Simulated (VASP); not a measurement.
# Si5N (P-6m2) in VASP: notebook, part 2 of 2

VASP 6.6.1. The steps go on from the part before.

## 3. Relaxation of cell and atoms, PBE

This run uses another cell than the first one, of 18.03 Å³/atom.

File INCAR:

```
PREC     = Accurate       # precision mode
ENCUT    = 600            # plane-wave cutoff, eV
EDIFF    = 1E-7           # SCF threshold, eV
ISMEAR   = 0              # smearing method
SIGMA    = 0.2            # smearing width, eV
LREAL    = F              # projectors in reciprocal space
LASPH    = T              # aspherical terms in the spheres
NELM     = 120            # most SCF steps
ALGO     = Normal         # electronic algorithm
ISIF     = 3              # what is computed and relaxed
LWAVE    = F              # write WAVECAR
LCHARG   = F              # write CHGCAR
GGA      = PE             # functional
IBRION   = 2              # ionic algorithm
NSW      = 36             # ionic steps
EDIFFG   = -0.08          # ionic threshold
GGA_COMPAT= F            
NELMIN   = 4
```

File KPOINTS:

```
Automatic mesh
0
Gamma
  6 6 1
```

File POSCAR:

```
Si5N
1.0
    2.9128796100      0.0000000000      0.0000000000
   -1.4564398100      2.5226277400      0.0000000000
    0.0000000000      0.0000000000     14.7196272800
Si N
5 1
Direct
    0.6666666700      0.3333333300      0.8349520000
    0.0000000000      0.0000000000      0.6673210300
    0.6666666700      0.3333333300      0.5000000000
    0.0000000000      0.0000000000      0.3326789700
    0.6666666700      0.3333333300      0.1650480000
    0.0000000000      0.0000000000      0.0000000000
```

Potentials or basis: VASP PAW PBE potentials, release 64 (Si, N).

Launch:

```bash
$ cat potpaw_PBE.64/Si/POTCAR potpaw_PBE.64/N/POTCAR > POTCAR
$ mpirun -np 1 vasp_std > vasp.out
```

OUTCAR:

```text
PREC = Accurate
   ENCUT = 600
   EDIFF = 1E-7
   ISMEAR = 0
   LREAL = F
   LASPH = T
   NELM = 120
   ISIF = 3
   GGA = PE
   IBRION = 2
   NSW = 36
   EDIFFG = -0.08
   NELMIN = 4

 ion  position               nearest neighbor table
   1  0.667  0.333  0.835-   2 2.99   2 2.99   2 2.99
   2  0.000  0.000  0.667-   3 2.98   3 2.98   3 2.98   1 2.99   1 2.99   1 2.99
   3  0.667  0.333  0.500-   2 2.98   4 2.98   2 2.98   4 2.98   2 2.98   4 2.98
   4  0.000  0.000  0.333-   3 2.98   3 2.98   3 2.98   5 2.99   5 2.99   5 2.99
   5  0.667  0.333  0.165-   4 2.99   4 2.99   4 2.99
   6  0.000  0.000  0.000-

  LATTYP: Found a hexagonal cell.
 ALAT       =     2.9128796100
 C/A-ratio  =     5.0532906439

  Lattice vectors:

 A1 = (   2.9128796100,   0.0000000000,   0.0000000000)
 A2 = (  -1.4564398100,   2.5226277400,   0.0000000000)
 A3 = (   0.0000000000,   0.0000000000,  14.7196272800)

Analysis of symmetry for initial positions (statically):
=====================================================================
 Subroutine PRICEL returns:
 Original cell was already a primitive cell.

 Routine SETGRP: Setting up the symmetry group for a
 hexagonal supercell.

 Subroutine GETGRP returns: Found 12 space group operations
 (whereof 12 operations were pure point group operations)
 out of a pool of 24 trial point group operations.

The static configuration has the point symmetry D_3h.

Analysis of symmetry for dynamics (positions and initial velocities):
=====================================================================
 Subroutine PRICEL returns:
 Original cell was already a primitive cell.

 Routine SETGRP: Setting up the symmetry group for a
 hexagonal supercell.

 Subroutine GETGRP returns: Found 12 space group operations
 (whereof 12 operations were pure point group operations)
 out of a pool of 24 trial point group operations.

The dynamic configuration has the point symmetry D_3h.

 Subroutine INISYM returns: Found 12 space group operations
 (whereof 12 operations are pure point group operations),
[... 127 lines left out ...]

 number of electron      25.0000001 magnetization

 Free energy of the ion-electron system (eV)
  ---------------------------------------------------
  ext. energy  EPLUGINS =         0.00000000
  ---------------------------------------------------
  free energy    TOTEN  =       -26.70467533 eV

  energy without entropy =      -26.61565953  energy(sigma->0) =      -26.66016743

------------------------ aborting loop because EDIFF is reached ----------------------------------------

  FORCE on cell =-STRESS in cart. coord.  units (eV):
  Direction    XX          YY          ZZ          XY          YZ          ZX
  --------------------------------------------------------------------------------------
  -------------------------------------------------------------------------------------
  Total       -8.4983911     -8.4983911    -12.6652508      0.0000000      0.0000000      0.0000000
  in kB     -125.8852304   -125.8852303   -187.6082185      0.0000002      0.0000000      0.0000000
  external PRESSURE =    -146.4595597 kB  Pullay stress =       0.0000000 kB
[... 27 lines left out ...]
--------------------------------------- Ionic step        2  -------------------------------------------

 number of electron      24.9999999 magnetization

 E-fermi :   8.8984     XC(G=0): -11.0531

 val. band max:        8.7817651420   @ k =   0.1667   0.1667   0.0000
 cond. band min:       8.9232905784   @ k =   0.1667  -0.0000   0.0000
 fundamental gap:      0.1415254364
 Fermi energy:         8.8983956037

 k-point     1 :       0.0000    0.0000    0.0000
  band No.  band energies     occupation
      1      -6.1014      2.00000
      2      -5.4533      2.00000
      3      -4.7655      2.00000
      4      -3.0924      2.00000
      5      -2.1355      2.00000
      6       0.6308      2.00000
[... 195 lines left out ...]
  FREE ENERGIE OF THE ION-ELECTRON SYSTEM (eV)
  ---------------------------------------------------
  free  energy   TOTEN  =       -29.0094108200 eV

  energy  without entropy=      -28.9469439055  energy(sigma->0) =      -28.97817736

[... ionic steps 4 to 17 ...]

--------------------------------------- Ionic step       18  -------------------------------------------

 number of electron      24.9999999 magnetization

------------------------ aborting loop because EDIFF is reached ----------------------------------------
[... 75 lines left out ...]
--------------------------------------- Ionic step       20  -------------------------------------------

 number of electron      24.9999998 magnetization

 Free energy of the ion-electron system (eV)
  ---------------------------------------------------
  ext. energy  EPLUGINS =         0.00000000
  ---------------------------------------------------
  free energy    TOTEN  =       -32.62182309 eV

  energy without entropy =      -32.60256227  energy(sigma->0) =      -32.61219268

 E-fermi :  10.7527     XC(G=0): -11.5413

 val. band max:       10.5381031298   @ k =   0.3333   0.3333   0.0000
 cond. band min:      10.8950674087   @ k =   0.1667   0.1667   0.0000
 fundamental gap:      0.3569642788
 Fermi energy:        10.7526618325

 k-point     1 :       0.0000    0.0000    0.0000
  band No.  band energies     occupation
      1      -8.0443      2.00000
      2      -3.6301      2.00000
      3      -3.0334      2.00000
      4      -0.0440      2.00000
      5       0.1210      2.00000
      6       5.2451      2.00000
[... 155 lines left out ...]
  FREE ENERGIE OF THE ION-ELECTRON SYSTEM (eV)
  ---------------------------------------------------
  free  energy   TOTEN  =       -32.6218230917 eV

  energy  without entropy=      -32.6025622740  energy(sigma->0) =      -32.61219268

 reached required accuracy - stopping structural energy minimisation
```

OSZICAR:

```text
N       E                     dE             d eps       ncg     rms          rms(c)
DAV:   1     0.682520835910E+02    0.68252E+02   -0.10718E+04   224   0.144E+03
DAV:   2    -0.178038134088E+02   -0.86056E+02   -0.84358E+02   280   0.187E+02
DAV:   3    -0.275689392194E+02   -0.97651E+01   -0.95110E+01   320   0.488E+01
[... 238 lines left out ...]
DAV:   1    -0.326218364898E+02   -0.40981E-04   -0.15500E-03   256   0.249E-01    0.322E-02
DAV:   2    -0.326218243330E+02    0.12157E-04   -0.11753E-04   272   0.840E-02    0.103E-02
DAV:   3    -0.326218236137E+02    0.71934E-06   -0.11067E-05   288   0.275E-02    0.517E-03
DAV:   4    -0.326218231182E+02    0.49554E-06   -0.20484E-06   320   0.993E-03    0.244E-03
DAV:   5    -0.326218230917E+02    0.26424E-07   -0.48558E-07   256   0.597E-03
  20 F= -.32621823E+02 E0= -.32612193E+02  d E =-.411199E-01
```

Run time: 5.7 min. Hardware: 1 thread of Intel Xeon 8481C, shared host; peak memory 0.25 GiB.

Results:

```yaml
Free_energy: -32.6218 eV
Relaxed_volume: 12.43 Å³/atom
Relaxed_cell: a = 2.860 Å, b = 2.860 Å, c = 10.523 Å, α = 90.00°, β = 90.00°, γ = 120.00°
Space_group_after_relaxing_to_0.1_Å: P-6m2 (No. 187)
Energy_gained_by_relaxing: 986.2 meV/atom
Ionic_steps: 20
Pressure_after_relaxing: 0.5 GPa
Largest_force_after_relaxing: 0.072 eV/Å
```

Forces in eV/Å, atoms in the order of the input:
```
Si   0.000  0.000  0.072
Si   0.000  0.000  0.069
Si   0.000  0.000  0.000
Si   0.000  0.000 -0.069
Si   0.000  0.000 -0.072
N    0.000  0.000  0.000
```

The path:
```csv
step,energy change (eV),largest force (eV/Å),pressure (GPa),volume (Å³)
1,0.0000,0.8771,-14.65,108.16
2,-2.0381,1.6061,-6.55,84.32
3,-2.3047,2.0807,2.10,76.40
4,-3.0563,2.6277,6.13,73.82
5,-4.2813,4.0201,31.06,65.16
6,-3.8805,2.8700,9.49,71.12
7,-4.9215,2.0963,14.49,68.22
8,-5.0081,2.9977,21.00,66.71
9,-5.0395,2.7231,18.56,67.21
10,-5.2255,2.7183,17.62,68.10
11,-5.2262,2.7171,17.56,68.17
12,-5.5005,2.1119,12.13,70.00
13,-5.8704,0.7208,-0.46,75.72
14,-5.8758,0.5942,-1.64,76.42
15,-5.8760,0.5647,-1.92,76.59
16,-5.8871,0.4917,-1.59,76.29
17,-5.9100,0.2744,-0.57,75.39
18,-5.9069,0.1814,1.95,73.61
19,-5.9171,0.0818,0.43,74.60
20,-5.9171,0.0725,0.49,74.55
```

Final structure:
```xyz
6
Lattice="2.8602 0.0000 0.0000 -1.4301 2.4770 0.0000 0.0000 0.0000 10.5226" Properties=species:S:1:pos:R:3 pbc="T T T"
Si    1.4301    0.8257    9.1671
Si    0.0000    0.0000    7.1722
Si    1.4301    0.8257    5.2613
Si    0.0000    0.0000    3.3504
Si    1.4301    0.8257    1.3555
N    -1.4301    2.4770    0.0000
```

Levels at points of the mesh, in eV from the Fermi level:
| k point | band 9 | band 10 | band 11 | band 12 | band 13 | band 14 | band 15 | band 16 |
| --- | --- | --- | --- | --- | --- | --- | --- | --- |
| (0.00, 0.00, 0.00) | -2.66 | 1.66 | 1.90 | 5.61 | 5.73 | 5.73 | 6.52 | 6.99 |
| (0.50, 0.00, 0.00) | -4.42 | -4.24 | -3.99 | -1.52 | 0.50 | 1.55 | 1.68 | 1.97 |

Caveat: the k points lie up to 0.60 Å⁻¹ apart in the final cell; the volume moved by over 15 % at a fixed basis, so the end points are rough; the highest band isn't always empty, so the run may have too few bands; the relaxation stopped at a loose force limit of 0.08 eV/Å, so its end isn't a converged minimum.

## 4. Single point, PBE

File INCAR:

```
SYSTEM = Si5N
  PREC = Accurate
  ENCUT = 600
  EDIFF = 1E-6
  ISMEAR = 0
  SIGMA = 0.2
  LREAL = .False.
  LASPH = .True.
  NELM = 120
  ALGO = Normal
  ISIF = 2
  LWAVE = .False.
  LCHARG = .True.
  GGA = PE
  LELF = .True.
  LVHAR = .True.
  NBANDS = 37
  GGA_COMPAT = .False.
```

File KPOINTS:

```
Automatic mesh
0
Gamma
  5 5 1
  0 0 0
```

File POSCAR:

```
Si5N
1.0
    3.5404660260      0.0000000000      0.0000000000
   -1.7702330130      3.0661335197      0.0000000000
    0.0000000000      0.0000000000     20.5375313694
Si N
10 2
Direct
    0.6666666667      0.3333333333      0.3799855832
    0.6666666667      0.3333333333      0.2653236240
    0.6666666667      0.3333333333      0.6200144168
    0.6666666667      0.3333333333      0.7346763760
    0.3333333333      0.6666666667      0.7816819472
    0.3333333333      0.6666666667      0.8958952017
    0.0000000000      0.0000000000      0.9427742688
    0.0000000000      0.0000000000      0.0572257312
    0.3333333333      0.6666666667      0.2183180528
    0.3333333333      0.6666666667      0.1041047983
    0.0000000000      0.0000000000      0.3922895769
    0.0000000000      0.0000000000      0.6077104231
```

Potentials or basis: VASP PAW PBE potentials, release 64 (Si, N).

Launch:

```bash
$ cat potpaw_PBE.64/Si/POTCAR potpaw_PBE.64/N/POTCAR > POTCAR
$ mpirun -np 1 vasp_std > vasp.out
```

OUTCAR:

```text
SYSTEM = Si5N
   PREC = Accurate
   ENCUT = 600
   EDIFF = 1E-6
   ISMEAR = 0
   LREAL = .False.
   LASPH = .True.
   NELM = 120
   ISIF = 2
   GGA = PE

 ion  position               nearest neighbor table
   1  0.667  0.333  0.380-  11 2.06  11 2.06  11 2.06   2 2.35
   2  0.667  0.333  0.265-   9 2.26   9 2.26   9 2.26   1 2.35
   3  0.667  0.333  0.620-  12 2.06  12 2.06  12 2.06   4 2.35
   4  0.667  0.333  0.735-   5 2.26   5 2.26   5 2.26   3 2.35
   5  0.333  0.667  0.782-   4 2.26   4 2.26   4 2.26   6 2.35
   6  0.333  0.667  0.896-   7 2.26   7 2.26   7 2.26   5 2.35
   7  0.000  0.000  0.943-   6 2.26   6 2.26   6 2.26   8 2.35
   8  0.000  0.000  0.057-  10 2.26  10 2.26  10 2.26   7 2.35
   9  0.333  0.667  0.218-   2 2.26   2 2.26   2 2.26  10 2.35
  10  0.333  0.667  0.104-   8 2.26   8 2.26   8 2.26   9 2.35
  11  0.000  0.000  0.392-   1 2.06   1 2.06   1 2.06
  12  0.000  0.000  0.608-   3 2.06   3 2.06   3 2.06

  LATTYP: Found a hexagonal cell.
 ALAT       =     3.5404660260
 C/A-ratio  =     5.8007988831

  Lattice vectors:

 A1 = (   3.5404660260,   0.0000000000,   0.0000000000)
 A2 = (  -1.7702330130,   3.0661335197,   0.0000000000)
 A3 = (   0.0000000000,   0.0000000000,  20.5375313694)

Analysis of symmetry for initial positions (statically):
=====================================================================
 Subroutine PRICEL returns:
 Original cell was already a primitive cell.

 Routine SETGRP: Setting up the symmetry group for a
 hexagonal supercell.

 Subroutine GETGRP returns: Found 12 space group operations
 (whereof 12 operations were pure point group operations)
 out of a pool of 24 trial point group operations.

The static configuration has the point symmetry D_3h.

Analysis of symmetry for dynamics (positions and initial velocities):
=====================================================================
 Subroutine PRICEL returns:
[... 138 lines left out ...]
   LEPSILON=     F    determine dielectric tensor
   LRPA    =     F    only Hartree local field effects (RPA)
 non-spin polarized calculation
 Gauss-broadening in eV      SIGMA  =   0.20
  energy-cutoff  :      600.00
  volume of cell :      222.95
 maximum number of plane-waves:      7461
   NGX = 15   NGY = 15   NGZ = 83

 number of electron      49.9999999 magnetization

 Free energy of the ion-electron system (eV)
  ---------------------------------------------------
  ext. energy  EPLUGINS =         0.00000000
  ---------------------------------------------------
  free energy    TOTEN  =       -67.09871936 eV

  energy without entropy =      -67.05111814  energy(sigma->0) =      -67.07491875

 E-fermi :   5.6945     XC(G=0):  -9.2473

 val. band max:        5.4961973454   @ k =   0.0000   0.0000   0.0000
 cond. band min:       5.7379594499   @ k =   0.4000   0.0000   0.0000
 fundamental gap:      0.2417621044
 Fermi energy:         5.6945082894

 k-point     1 :       0.0000    0.0000    0.0000
  band No.  band energies     occupation
      1      -9.8887      2.00000
      2      -9.8763      2.00000
      3      -7.1874      2.00000
      4      -6.7140      2.00000
      5      -6.1114      2.00000
      6      -5.5790      2.00000
[... 189 lines left out ...]
     36       9.9579      0.00000
     37      10.0242      0.00000

------------------------ aborting loop because EDIFF is reached ----------------------------------------

  FORCE on cell =-STRESS in cart. coord.  units (eV):
  Direction    XX          YY          ZZ          XY          YZ          ZX
  --------------------------------------------------------------------------------------
  -------------------------------------------------------------------------------------
  Total        0.0060468      0.0060468     -0.1612252      0.0000000     -0.0000000      0.0000000
  in kB        0.0434548      0.0434548     -1.1586271      0.0000000     -0.0000000      0.0000000
  external PRESSURE =      -0.3572392 kB  Pullay stress =       0.0000000 kB

 VOLUME and BASIS-vectors are now :
 -----------------------------------------------------------------------------
  energy-cutoff  :      600.00
  volume of cell :      222.95
      direct lattice vectors                 reciprocal lattice vectors
     3.540466026  0.000000000  0.000000000     0.282448693  0.163071829  0.000000000
    -1.770233013  3.066133520  0.000000000     0.000000000  0.326143657  0.000000000
     0.000000000  0.000000000 20.537531369     0.000000000  0.000000000  0.048691344

 POSITION                                       TOTAL-FORCE (eV/Angst)
 -----------------------------------------------------------------------------------
      1.77023      1.02204      7.80397         0.000000      0.000000     -0.039585
      1.77023      1.02204      5.44909        -0.000000      0.000000     -0.004268
      1.77023      1.02204     12.73357        -0.000000     -0.000000      0.039585
      1.77023      1.02204     15.08844        -0.000000      0.000000      0.004268
     -0.00000      2.04409     16.05382        -0.000000      0.000000      0.018418
     -0.00000      2.04409     18.39948        -0.000000      0.000000     -0.006631
      0.00000      0.00000     19.36226         0.000000     -0.000000      0.014914
      0.00000      0.00000      1.17528         0.000000     -0.000000     -0.014914
     -0.00000      2.04409      4.48371        -0.000000      0.000000     -0.018418
     -0.00000      2.04409      2.13806        -0.000000      0.000000      0.006631
      0.00000      0.00000      8.05666         0.000000      0.000000      0.038412
      0.00000      0.00000     12.48087         0.000000      0.000000     -0.038412
 -----------------------------------------------------------------------------------
    total drift:                               -0.000000      0.000000     -0.000000

  FREE ENERGIE OF THE ION-ELECTRON SYSTEM (eV)
  ---------------------------------------------------
  free  energy   TOTEN  =       -67.0987193614 eV

  energy  without entropy=      -67.0511181442  energy(sigma->0) =      -67.07491875
```

Wall time 2.7 min (1 thread of Intel Xeon 8481C, shared host); peak memory 0.35 GiB.

Results:

| Item | Value |
| --- | --- |
| Free energy | -67.0987 eV |
| Pressure | 0.0 GPa |
| Largest force | 0.040 eV/Å |
| Band gap on the k mesh | zero (bands 25 and 26 overlap by 0.32 eV) |

Forces on the atoms (eV/Å):
```
Si   0.000  0.000 -0.040
Si   0.000  0.000 -0.004
Si   0.000  0.000  0.040
Si   0.000  0.000  0.004
Si   0.000  0.000  0.018
Si   0.000  0.000 -0.007
Si   0.000  0.000  0.015
Si   0.000  0.000 -0.015
Si   0.000  0.000 -0.018
Si   0.000  0.000  0.007
N    0.000  0.000  0.038
N    0.000  0.000 -0.038
```

Levels at points of the mesh, in eV from the Fermi level:
| k point | band 21 | band 22 | band 23 | band 24 | band 25 | band 26 | band 27 | band 28 | band 29 | band 30 |
| --- | --- | --- | --- | --- | --- | --- | --- | --- | --- | --- |
| (0.00, 0.00, 0.00) | -0.21 | -0.20 | 0.08 | 0.08 | 0.36 | 0.36 | 0.49 | 2.25 | 2.93 | 2.93 |

Caveat: the k points lie up to 0.41 Å⁻¹ apart.

## 5. Summary

| task | cell | k mesh | gap on the mesh (eV) | pressure (GPa) | largest force (eV/Å) |
| --- | --- | --- | --- | --- | --- |
| single point | a = 2.742, b = 2.742, c = 12.080 Å, angles 90.0, 90.0, 120.0°, 6 atoms, atomic positions A | 6 × 6 × 1 | none | -0.1 | 0.03 |
| relaxation of cell and atoms | relaxed from a = 2.913, b = 2.913, c = 14.720 Å, angles 90.0, 90.0, 120.0°, 6 atoms, atomic positions B | 6 × 6 × 1 | - | 0.5 | 0.07 |
| single point | a = 3.540, b = 3.540, c = 20.538 Å, angles 90.0, 90.0, 120.0°, 12 atoms, atomic positions C | 5 × 5 × 1 | none | 0.0 | 0.04 |

Alike in all rows: level PBE; potentials or basis VASP PAW PBE potentials, release 64 (Si, N); no spin polarisation; cutoff (eV) 600; smearing gaussian 0.2 eV.

Caveats: all runs use coarse meshes; an odd number of electrons without spin polarisation forces a metal (at least some runs); a magnetic or distorted state may lie lower (at least some runs); the volume moved by over 15 % at a fixed basis, so the end points are rough (at least some runs); the highest band isn't always empty, so the run may have too few bands (at least some runs); the relaxation stopped at a loose force limit of 0.08 eV/Å, so its end isn't a converged minimum (at least some runs).

Absolute energies hang on the potentials; compare differences alone.

The gap in the log of VASP goes by the Fermi energy; the results here count the filled bands.

Refining the calculation:

The output of one of the VASP runs behind these results (Si5N, PBE, 6×6×1 mesh) holds a warning:

```
Your highest band is occupied at some k-points! Unless you are
performing a calculation for an insulator or semiconductor, without
unoccupied bands, you have included TOO FEW BANDS!! Please increase
the parameter NBANDS in file INCAR to ensure that the highest band
is unoccupied at all k-points. It is always recommended to include
a few unoccupied bands to accelerate the convergence of
molecular-dynamics runs (even for insulators or semiconductors),
since the presence of unoccupied bands improves wavefunction
prediction and helps to suppress 'band-crossings'.
```

With 16 bands the highest one wasn't always empty. A run without an empty band can't tell whether further states should be occupied, and if they should, its results are off.

So the calculation was run again with this line in the INCAR, and nothing else changed:

```
NBANDS = 23
```

The warning no longer appears.

|  | first run | second run |
| --- | --- | --- |
| energy per atom, σ → 0 (eV) | -5.4354 | -5.4278 |
| relaxed volume per atom (Å³) | 12.43 | 12.70 |
| relaxed length of the first cell vector (Å) | 2.860 | 2.824 |
| relaxed length of the third cell vector (Å) | 10.523 | 11.029 |

With the change the energy per atom rises by 0.0076 eV and the relaxed volume per atom grows by 0.27 Å³ (2.2 %). A relaxation stops anywhere within its force threshold, so in a soft cell part of that change may come from there. The second run ends at a higher free energy than the first, so it may have settled in another state. The second run ends far from its input cell, whose plane waves it kept, so it should be relaxed again from there. The other settings and the input cell are as before, and weren't tested.

Both runs used VASP 6.6.1, the later one in a build with local bug fixes that don't change this comparison. The second took 5.5 min on one core of an Intel Xeon 6975P-C, on a shared host.
